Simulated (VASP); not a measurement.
Set up this calculation in VASP 6.6.1, as the native input.

```yaml
Task: single point
Functional: PBE
Potentials_or_basis: VASP PAW PBE potentials, release 64 (Fe, Co)
Cutoff: 520 eV
k_mesh: 1 × 1 × 1, shifted
Occupations: fermi-dirac, width 0.162 eV
Spin: no spin polarisation
Dipole_correction: no
Further_INCAR_settings: LREAL = Auto; ALGO = Normal; EDIFF = 1e-06; NBANDS = 116; ISYM = 0
```

The structure of Fe5Co lies in POSCAR:

```
Fe5Co
1.0
    6.5850490000     -0.2081250000      0.1148480000
   -0.2081250000      6.4634040000     -0.0780520000
    0.1148480000     -0.0780520000      6.5184220000
Fe Co
20 4
Direct
    0.0335037413      0.1677261756      0.3165334380
    0.8832990560      0.8421313122      0.1517485218
    0.5024938416      0.2996299479      0.5086977038
    0.7356717131      0.9903876359      0.4867489878
    0.3319965479      0.4780026209      0.8280924311
    0.5021350439      0.6878898002      1.0533853085
    0.2556115916      0.0130293421      0.0326159439
    0.3383190424      0.3592779550      0.1964705718
    0.6714022964      0.1878445918      0.1256455067
    0.8316771841     -0.0031086531      0.8722224339
    0.5346801637      0.6450834339      0.3710287712
    0.4007438964      0.9366005067      0.3274309193
    0.1655224163      0.6350988137      0.1726779601
    0.2245925910      0.4655019833      0.4716092869
    0.4945050232      0.1646551921      0.8213904767
    0.0581119305      0.6449599718      0.8374841912
    0.1891760715      0.1247570350      0.6441327430
    0.7266303056      0.6958329167      0.6629724362
    0.8586182409      0.5240220002      0.3341102152
    0.0513896568      0.2699583184      0.9554425576
    0.3718187133      0.8119589691      0.7076702591
    0.8933417010      0.3020189388      0.6451554800
    0.0490631048      0.8395893285      0.4388198289
    0.7317959677      0.4877106908      0.9456541003
```

These files were run (other wordings do the same):

INCAR

```
PREC     = Accurate       # precision mode
ENCUT    = 520            # plane-wave cutoff, eV
EDIFF    = 1E-6           # SCF threshold, eV
ISMEAR   = -1             # smearing method
SIGMA    = 0.162          # smearing width, eV
LREAL    = Auto         
LASPH    = T              # aspherical terms in the spheres
NELM     = 100            # most SCF steps
ALGO     = Normal         # electronic algorithm
ISIF     = 2              # what is computed and relaxed
LWAVE    = F              # write WAVECAR
LCHARG   = T              # write CHGCAR
GGA      = PE             # functional
LELF     = T              # ELF
LVHAR    = T            
NBANDS   = 116            # bands
ISYM     = 0
```

KPOINTS

```
Automatic mesh
0
Gamma
  1 1 1
  0.25 0.25 0.25
```

Potentials or basis: VASP PAW PBE potentials, release 64 (Fe, Co).

Run with:

```sh
$ cat potpaw_PBE.64/Fe/POTCAR potpaw_PBE.64/Co/POTCAR > POTCAR
$ mpirun -np 1 vasp_std > vasp.out
```

Results of the run:

* Pressure: -8.4 GPa
* Largest force: 4.563 eV/Å

Caveat: the k points lie up to 0.97 Å⁻¹ apart, too coarse for converged energies, forces and pressures; the highest band isn't always empty, so the run may have too few bands; the atoms stand as in a frame of molecular dynamics; the run has no spin polarisation.

Wall time 5.6 min on 1 thread of Intel(R) Xeon(R) Platinum 8259CL CPU @ 2.50GHz (Skylake/Cascade Lake) (shared host), peak memory 0.37 GiB.

A second look at the settings:

The output of the VASP run above holds a warning:

```
Your highest band is occupied at some k-points! Unless you are
performing a calculation for an insulator or semiconductor, without
unoccupied bands, you have included TOO FEW BANDS!! Please increase
the parameter NBANDS in file INCAR to ensure that the highest band
is unoccupied at all k-points. It is always recommended to include
a few unoccupied bands to accelerate the convergence of
molecular-dynamics runs (even for insulators or semiconductors),
since the presence of unoccupied bands improves wavefunction
prediction and helps to suppress 'band-crossings'.
```

With 116 bands the highest one wasn't always empty. A run without an empty band can't tell whether further states should be occupied, and if they should, its results are off.

So the calculation was run again with this line in the INCAR, and nothing else changed:

```
NBANDS = 163
```

The warning no longer appears.

|  | first run | second run |
| --- | --- | --- |
| pressure (GPa) | -8.43 | -8.35 |
| largest force on an atom (eV/Å) | 4.563 | 4.565 |

Here the values hardly move, which could only be known by checking.

Both runs used VASP 6.6.1, the later one in a build with local bug fixes. The second took 211 s on one core of an Intel Xeon 6975P-C, on a shared host.
